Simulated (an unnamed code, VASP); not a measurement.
## Si: VASP beside the unnamed code

Wanted: the spread between two codes on one cell, functional and k mesh. The cell is taken from a series of VASP runs on this material, whose earlier steps may have relaxed, scaled or displaced it; both programs get it as it stands. Valence electrons are named where the data sets of a main pair hold unlike numbers.

Main program and level: unnamed code; plane waves, with VASP 6.6.1 beside it; PBE.

## 1. The structure

Symmetry: I4_1/amd, No. 141, tetragonal system. Conventional cell: a = 3.905 Å, b = 3.905 Å, c = 5.428 Å, α = 90.00°, β = 90.00°, γ = 90.00°. Nearest to Si lie 4 Si at 2.38 Å.

## 2. VASP: single point, PBE

A single point takes one fixed geometry, so differences don't come from the geometry; what else differs is listed under the comparison.

Lines of VASP's logs that name or quote its potential files are left out.

INCAR

```
SYSTEM = Si
PREC = Accurate
ENCUT = 450
EDIFF = 1E-06
NELM = 100
ISMEAR = 0
SIGMA = 0.02
LREAL = .FALSE.
ALGO = Normal
GGA = PE
NBANDS = 9
LWAVE = .FALSE.
LCHARG = .FALSE.
KPAR = 4
```

POSCAR

```
Si
1.0
    0.0000000000      2.7615654990      2.7139956800
    2.7615654990      0.0000000000      2.7139956800
    2.7615654990      2.7615654990      0.0000000000
Si
2
Direct
    0.0000000000      0.0000000000      0.0000000000
    0.2500000000      0.2500000000      0.2500000000
```

KPOINTS

```
Automatic mesh
0
Gamma
8 8 8
0 0 0
```

KPOINTS_OPT

```
Line mode
6
Line-mode
Reciprocal
  0.00000000   0.00000000   0.00000000
  0.02159729   0.02159729   0.00000000

  0.00000000   0.00000000   0.00000000
  0.00000000  -0.02197584  -0.02197584

  0.31000000   0.31000000   0.00000000
  0.50000000   0.50000000   0.00000000

  0.00000000   0.31000000   0.31000000
  0.00000000   0.50000000   0.50000000

  0.45000000   0.45000000   0.45000000
  0.50000000   0.50000000   0.50000000

  0.45000000   0.00000000   0.00000000
  0.50000000   0.00000000   0.00000000

  0.42500000   0.42500000   0.00000000
  0.42500000   0.44697584   0.02197584

  0.50000000   0.50000000   0.50000000
  0.48446073   0.51553927   0.50000000
```

The projector-augmented-wave data sets are Si (PBE family, release 64).

The run is started by

```sh
$ mpirun -np 4 vasp_std
```

Numbers of over 12 decimals in the logs are rounded to 6 here.

Log:

```text
[banner, memory and clock lines left out]
running    4 mpi-ranks, on    1 nodes
 distrk:  each k-point on    1 cores,    4 groups
 distr:  one band on    1 cores,    1 groups

 POSCAR found type information on POSCAR Si
 POSCAR found :  1 types and       2 ions
 LDA part: xc-table for (Slater+PW92), standard interpolation
 POSCAR, INCAR and KPOINTS ok, starting setup
 FFT: planning ... GRIDC
 FFT: planning ... GRID_SOFT
 FFT: planning ... GRID
 WAVECAR not read
 entering main loop
       N       E                     dE             d eps       ncg     rms          rms(c)
DAV:   1     0.572218640374E+01    0.57222E+01   -0.30361E+03  1062   0.611E+02
DAV:   2    -0.106173240562E+02   -0.16340E+02   -0.15754E+02  1547   0.801E+01
DAV:   3    -0.110016263916E+02   -0.38430E+00   -0.38356E+00  1325   0.123E+01
DAV:   4    -0.110039310482E+02   -0.23047E-02   -0.23046E-02  1602   0.115E+00
DAV:   5    -0.110039405292E+02   -0.94810E-05   -0.94808E-05  1369   0.559E-02    0.467E+00
DAV:   6    -0.108926062307E+02    0.11133E+00   -0.68684E-02  1203   0.124E+00    0.285E+00
DAV:   7    -0.108405585932E+02    0.52048E-01   -0.13388E-01  1197   0.186E+00    0.163E-01
DAV:   8    -0.108417357977E+02   -0.11772E-02   -0.42499E-03  1189   0.430E-01    0.754E-02
DAV:   9    -0.108419412999E+02   -0.20550E-03   -0.20873E-04  1419   0.101E-01    0.547E-02
DAV:  10    -0.108419657236E+02   -0.24424E-04   -0.26198E-05  1184   0.342E-02    0.639E-03
DAV:  11    -0.108419658471E+02   -0.12349E-06   -0.83957E-07  1463   0.582E-03
   1 F= -.10841966E+02 E0= -.10841966E+02  d E =-.257656E-14
 Start KPOINTS_OPT (optional k-point list driver)
k-point batch [1-48\48]
       N       E                     dE             ncg
DAV:   1     0.133076416492E+04   -0.78732E+04      864
DAV:   2     0.485230743228E+03   -0.84553E+03     1298
DAV:   3     0.465164987939E+03   -0.20066E+02     1133
DAV:   4     0.465044866112E+03   -0.12012E+00     1245
DAV:   5     0.465043710112E+03   -0.11560E-02     1205
DAV:   6     0.465043701810E+03   -0.83026E-05     1287
DAV:   7     0.465043701671E+03   -0.13824E-06     1047
```

From OUTCAR (step 2):

```text
ion  position               nearest neighbor table
   1  0.000  0.000  0.000-   2 2.38   2 2.38   2 2.38   2 2.38
   2  0.250  0.250  0.250-   1 2.38   1 2.38   1 2.38   1 2.38

  LATTYP: Found a body centered tetragonal cell.
 ALAT       =     3.9054433821
 C/A-ratio  =     1.3898527847

 Subroutine GETGRP returns: Found 16 space group operations
 (whereof  8 operations were pure point group operations)

The static configuration has the point symmetry D_2d.
 The point group associated with its full space group is D_4h.

 Found     59 irreducible k-points:

   k-points           NKPTS =     59   k-points in BZ     NKDIM =     59   number of bands    NBANDS=      9

   dimension x,y,z NGX =    28 NGY =   28 NGZ =   28
   dimension x,y,z NGXF=    56 NGYF=   56 NGZF=   56

   ENCUT  =  450.0 eV  33.07 Ry    5.75 a.u.   6.70  6.70  6.76*2*pi/ulx,y,z

   NELECT =       8.0000    total number of electrons

 k-points in reciprocal lattice and weights: Automatic mesh
   0.00000000  0.00000000  0.00000000       0.002
   0.12500000 -0.00000000  0.00000000       0.016
   0.25000000 -0.00000000  0.00000000       0.016
   0.37500000 -0.00000000  0.00000000       0.016
   0.50000000 -0.00000000  0.00000000       0.008
   0.12500000  0.12500000  0.00000000       0.004
   0.25000000  0.12500000  0.00000000       0.016
   0.37500000  0.12500000  0.00000000       0.016
   0.50000000  0.12500000  0.00000000       0.016
[...]
-0.37500000  0.12500000  0.50000000       0.008
  -0.25000000  0.25000000  0.50000000       0.004

 average (electrostatic) potential at core
       1 -83.6170       2 -83.6170

 E-fermi :   5.6708

 k-point     1 :       0.0000    0.0000    0.0000
  band No.  band energies     occupation
      1      -6.2360      2.00000
      2       5.4569      2.00000
      3       5.4569      2.00000
      4       5.5751      2.00000
      5       8.0052      0.00000
      6       8.0701      0.00000
      7       8.0701      0.00000
      8       8.4866      0.00000
      9      13.0460      0.00000

 k-point     2 :       0.1250   -0.0000    0.0000
  band No.  band energies     occupation
      1      -6.0376      2.00000
      2       3.9071      2.00000
      3       5.1708      2.00000
      4       5.2650      2.00000
      5       7.8952      0.00000
      6       8.4452      0.00000
      7       8.4753      0.00000
      8       9.9226      0.00000
      9      12.6122      0.00000

 k-point     3 :       0.2500   -0.0000    0.0000
  band No.  band energies     occupation
      1      -5.4596      2.00000
      2       1.6311      2.00000
      3       4.6978      2.00000
      4       4.8204      2.00000
      5       7.4057      0.00000
      6       8.9546      0.00000
      7       9.0001      0.00000
      8      12.1392      0.00000
      9      12.6460      0.00000

  Total       -0.4176593     -0.4176593      0.0029558      0.0000000     -0.0000000      0.0000000
  in kB      -16.1652693    -16.1652693      0.1144024      0.0000000     -0.0000000      0.0000000
  external PRESSURE =     -10.7387121 kB  Pullay stress =       0.0000000 kB

  energy-cutoff  :      450.00
  volume of cell :       41.40
      direct lattice vectors                 reciprocal lattice vectors
     0.000000000  2.761565499  2.713995680    -0.181056723  0.181056723  0.184230212
     2.761565499  0.000000000  2.713995680     0.181056723 -0.181056723  0.184230212
     2.761565499  2.761565499  0.000000000     0.181056723  0.181056723 -0.184230212

 POSITION                                       TOTAL-FORCE (eV/Angst)
 -----------------------------------------------------------------------------------
      0.00000      0.00000      0.00000        -0.000000     -0.000000     -0.000000
      1.38078      1.38078      1.35700         0.000000      0.000000      0.000000
 -----------------------------------------------------------------------------------
    total drift:                                0.000000      0.000000     -0.000000

  FREE ENERGIE OF THE ION-ELECTRON SYSTEM (eV)
  ---------------------------------------------------
  free  energy   TOTEN  =       -10.8419658471 eV

  energy  without entropy=      -10.8419658471  energy(sigma->0) =      -10.84196585

[... 3 further parts left out ...]
```

The run ends at a pressure of -1.07 GPa.

## 3. The unnamed code: single point, PBE

The unnamed code runs on its default PAW (the set named soft_2) files.

The same cell, functional, mesh and smearing now go to the unnamed code, which takes its cutoff from its data sets.

input.yaml

```yaml
crystal:
  lattice:
    - [0.0, 2.761565499, 2.71399568]
    - [2.761565499, 0.0, 2.71399568]
    - [2.761565499, 2.761565499, 0.0]
  atoms:
    - { symbol: Si, position: [0.0, 0.0, 0.0] }
    - { symbol: Si, position: [0.25, 0.25, 0.25] }
hamiltonian:
  xc: pbe
  pseudopotentials: { kind: paw }
kpoints:
  mp_grid: { grid: [8, 8, 8] }
scf:
  occupations: { method: gaussian, width: 0.02 }
  n_extra_bands: 4
output:
  forces: true
  stress: true
  eigenvalues: true
```

The run is started by

```sh
$ dft run input.yaml --threads 2 --pin off --max-ram 4608MiB --backend cpu --events-out ev --progress --plain --runs-dir out
```

Log:

```text
scf.n_extra_bands = 4 over 4 filled bands (N_el = 8.0): the run solves 8 bands
Engine: dft, aarch64-unknown-linux-gnu
Pseudopotentials: kind: paw
Pseudopotential: Si, paw, valence charge 4, recommended cutoff 420 eV (normal), Si.paw
Functional definition: PBE
  parameter kappa = 0.804
  parameter beta = 0.066725
  exchange = pbe_x(kappa = kappa, mu = beta*pi^2/3)
  correlation = pbe_c(beta = beta)
Crystal: 2 atoms, lattice volume = 41.395 Å³
Basis set: ecut = 420 eV, 845 PW (Γ), exchange–correlation on 54×54×54 points (8 copies of the dense FFT grid, shifted against one another)
Bands: 8, of which v1, the nominal top of the filled ones, is band 4 counted from 1 (3 counted from 0)
Symmetry: 16 space group operations
Space group: I41/amd (ITA 141), of the structure as read, at distance tolerance 3.5e-5 Å
k-points: 59 of 512
Non-local potential: Si, projectors of the file, l = 0: 2, l = 1: 2, l = 2: 2
PAW form: soft (Blöchl's): semilocal exchange-correlation on the pseudo side does not see the compensation charge
PAW one-centre angular grid: Si, 110 points (default); XC on 64 Gauss nodes
Initial density: superposition of atomic densities (neutral atoms: chi_scale 0, normalization atom), corrected by the library's trained network
Initial wavefunctions: pseudopotential atomic-orbital guess
Functional: x = pbe(κ = 0.804, μ = 0.219515), c = pbe(β = 0.066725)
SCF iter   1: F=—  HF=-1271.612178 eV  |F-HF|=—  |Δ(HF+E_count)|=         —  Δρ=1.33e-3  dr2=5.03e-4  ethr=1.77e-3  ⟨swp⟩=6.3  Hψ=4294  notcnv=0
preconditioner: auto → none  [insulator: Δε(μ)=0.482 eV  Ē_g=9.321 eV  σ=0.020 eV  W_gap=1.00  n_scr=8 (ndim 8)  ℏωp=16.3 eV  f_vac=0.000  D(μ)=0.00/eV (n_scr^D=0)  ε∞_Penn≈4.1]
SCF iter   2: F=—  HF=-1271.612516 eV  |F-HF|=—  |Δ(HF+E_count)|=   3.38e-4  Δρ=5.38e-4  dr2=7.25e-5  ethr=6.29e-6  ⟨swp⟩=2.1  Hψ=1182  notcnv=0
SCF iter   3: F=—  HF=-1271.612567 eV  |F-HF|=—  |Δ(HF+E_count)|=   5.07e-5  Δρ=9.97e-5  dr2=2.59e-6  ethr=9.06e-7  ⟨swp⟩=2.0  Hψ=708  notcnv=0
iter 4 did not close the SCF: its close was put off for the readings that it lacked (scf_convergence_deferred on its scf_iter line)
SCF iter   4: F=-1271.612569 eV  HF=-1271.612569 eV  |F-HF|=2.03e-8  |Δ(HF+E_count)|=   1.92e-6  Δρ=8.64e-6  dr2=1.62e-8  ethr=3.24e-8  ⟨swp⟩=2.0  Hψ=708  notcnv=0
iter 5 did not close the SCF: its close was put off for the readings that it lacked (scf_convergence_deferred on its scf_iter line)
SCF iter   5: F=-1271.612569 eV  HF=-1271.612569 eV  |F-HF|=2.11e-11  |Δ(HF+E_count)|=   2.34e-8  Δρ=5.79e-7  dr2=1.20e-10  ethr=2.02e-10  ⟨swp⟩=2.0  Hψ=708  notcnv=0
SCF iter   6: F=-1271.612569 eV  HF=-1271.612569 eV  |F-HF|=1.14e-12  |Δ(HF+E_count)|=  3.71e-11  Δρ=1.87e-7  dr2=1.00e-11  ethr=1.49e-12  ⟨swp⟩=1.0  Hψ=1409  notcnv=0
SCF 1 converged in 6 iterations: F = -1271.612569 eV  dr2 = 1.00e-11
  greatest PAW one-centre occupation: 0.632 electrons in one spin orbital (limit 2), on the Si atom at site 1 (counted from 0), in its partial waves of l = 0
SCF converged after 6 iterations
Free energy (F): -1271.612569 eV
Harris-Foulkes:  -1271.612569 eV  (|F-HF|=1.14e-12)
Internal energy: -1271.612569 eV  (E = F + TS)
E sigma→0 (E₀):  -1271.612569 eV
Fermi energy:    6.208295 eV
--- Per-component energies (eV) ---
  E_band       = 7.349099
  E_kinetic    = 79.780882
  E_local      = -56.846716  (includes V_loc(G=0)·N_el)
  E_nonlocal   = 51.599878
  E_hartree    = 15.320036
  E_xc         = -109.954726
  E_vxc        = -92.934296  (∫ρ·V_xc dr)
  E_paw        = -1025.488968  (= ΣΔE_a)
  E_vpaw       = -4.890718  (= ΣTr[D̂ρ^β])
  E_aug_tail   = 0.000013  (compensation charges beyond the density's cutoff)
  E_ewald      = -226.022968
  E_smearing   = -0.000000  (= −TS)
  E_closure    = 0.000000  (closes the sum)
  Σ components = -1271.612569   (vs F -1271.612569, Δ=0.00e0)
--- Forces (eV/Å), atoms counted from 1 ---
  atom   1  Si    -0.00000000    -0.00000000     0.00000000
  atom   2  Si     0.00000000     0.00000000     0.00000000
  max |Σ_I F_I| component: 6.94e-18 eV/Å
--- Stress (GPa, compression-positive) ---
       -1.541317       0.000000       0.000000
        0.000000      -1.541317       0.000000
        0.000000       0.000000       0.081710
  P = ⅓ Tr σ = -1.0003 GPa (-10.003 kbar)
--- Band table (eV; the first three rows and the last of 59) ---
  k-point 0: bands = ["-5.8491", "5.8475", "5.8475", "5.9660", "8.3913", "8.4560", "8.4560", "8.8689"]
  k-point 1: bands = ["-5.6507", "4.2960", "5.5610", "5.6552", "8.2807", "8.8315", "8.8615", "10.3074"]
  k-point 2: bands = ["-5.0727", "2.0194", "5.0874", "5.2101", "7.7914", "9.3414", "9.3869", "12.5244"]
  k-point 58: bands = ["-1.7594", "-1.7594", "3.0379", "3.0379", "6.5697", "6.5697", "15.6938", "15.6938"]
```

The job ended after 1.3 s (2 threads of Arm Neoverse N1, shared host; peak memory 0.27 GiB; 2.2 s of CPU time).

The run ends at a pressure of -1.00 GPa.

## 4. Comparison

Known differences besides the potentials themselves: the cutoff is 420 eV in the unnamed code and 450 eV in VASP; VASP leaves aspherical gradient terms in its spheres out (LASPH is not set), the unnamed code keeps them. Total energies have different zeros and are not compared.

Both answers:

```
                                                     quantity  unnamed  VASP  difference
                                               pressure (GPa)   -1.00  -1.07       +0.07
gap as sampled (VASP's with further points off the mesh) (eV)   0.485  0.452      +0.033
```

The unnamed code's pressure holds a Pulay correction of 0.02 GPa; VASP's holds none.

## 5. Further runs

Further runs change the set-up of one program: the unnamed code's method, potentials or start, or VASP's data sets, cutoff or form of LDA. The table gives the unnamed code less VASP for each quantity, since a change that brings one quantity closer may part another.

```
                              run  pressure (GPa)  gap as sampled (VASP's with further points off the mesh) (eV)
                         as above           0.074                                                          0.033
The unnamed code's all-electron LAPW method           0.047                                                          0.035
```

The further unnamed-code run took 7 s on 2 threads of Arm Neoverse N1, shared host.

## 6. Outcome

* difference in gap as sampled (VASP's with further points off the mesh) (single point, PBE): 0.033 eV

What this shows: The difference in gap as sampled (VASP's with further points off the mesh) is 0.033 eV (single point, PBE), within the 0.08 eV picked in this series as the mark of a large difference. Single point, PBE, the unnamed code's all-electron LAPW method: the difference in pressure goes from 0.074 to 0.047 GPa. 1 further pair of this series is not shown here. How closely two codes agree says nothing of how well the functional describes the real material.

## Rerun: two gaps read on unlike k points

Besides its 8×8×8 mesh, VASP's single point in step 2 was given 48 more k points in KPOINTS_OPT, and its gap of 0.452 eV was read over all of them. It found its conduction bottom at (0.424, 0.424, 0), off the mesh. The unnamed code's gap is read on the mesh alone, so a comparison of the two mixes the programs' difference with one of sampling.

Below, "first run" is VASP's single point in step 2. The rerun leaves KPOINTS_OPT out, so that both programs see the same points.

Started by `mpirun -np 4 vasp_std`, the last run ends with:

```text
DAV:   9    -0.108419412999E+02   -0.20550E-03   -0.20873E-04  1419   0.101E-01    0.547E-02
DAV:  10    -0.108419657236E+02   -0.24424E-04   -0.26198E-05  1184   0.342E-02    0.639E-03
DAV:  11    -0.108419658471E+02   -0.12348E-06   -0.83956E-07  1463   0.582E-03
   1 F= -.10841966E+02 E0= -.10841966E+02  d E =-.257656E-14
```

The runs side by side:

| run | k mesh | extra k points | gap (eV) |
| --- | --- | --- | --- |
| first run | 8×8×8 | 48 | 0.452 |
| the same again | 8×8×8 | 48 | 0.452 |
| rerun | 8×8×8 | 0 | 0.488 |

The first run was on 4 MPI ranks of AMD EPYC 9R45 (Zen 5), shared host. The later ones used another build of VASP 6.6.1, on AMD EPYC (Zen 4 and Zen 5) in virtual machines on shared hosts, so their times compare only roughly.

On the mesh alone VASP's gap is 0.488 eV. The first run's 0.452 eV is the better estimate of the gap itself, since it saw more of the zone, but only the rerun's can be set beside the unnamed code's (differences are the unnamed code less VASP):

| gap (eV) | unnamed code | VASP, first | VASP, rerun | difference, first | difference, rerun |
| --- | --- | --- | --- | --- | --- |
| PBE single point (step 2), the unnamed code on PAW | 0.485 | 0.452 | 0.488 | +0.033 | -0.003 |

For this pair, the last column replaces the difference in the gap given above, and any verdict drawn from it. Differences of the unnamed code's other runs from the same VASP gap shift by the same amount.

[Lines on the potential files, build, host, timing and source positions are cut from VASP's logs without a mark.]

[Logs are printed without paths, hosts, clocks, repeated set-up lines and the standing remarks that a program may print on its own settings, such as how far it seeks lower states.]

[Hosts, paths, dates, database ids (printed as entryN), source tags and the programs' standing remarks are cut or masked in the printed files.]

[VASP runs that did not converge can be left out without a line of their own.]
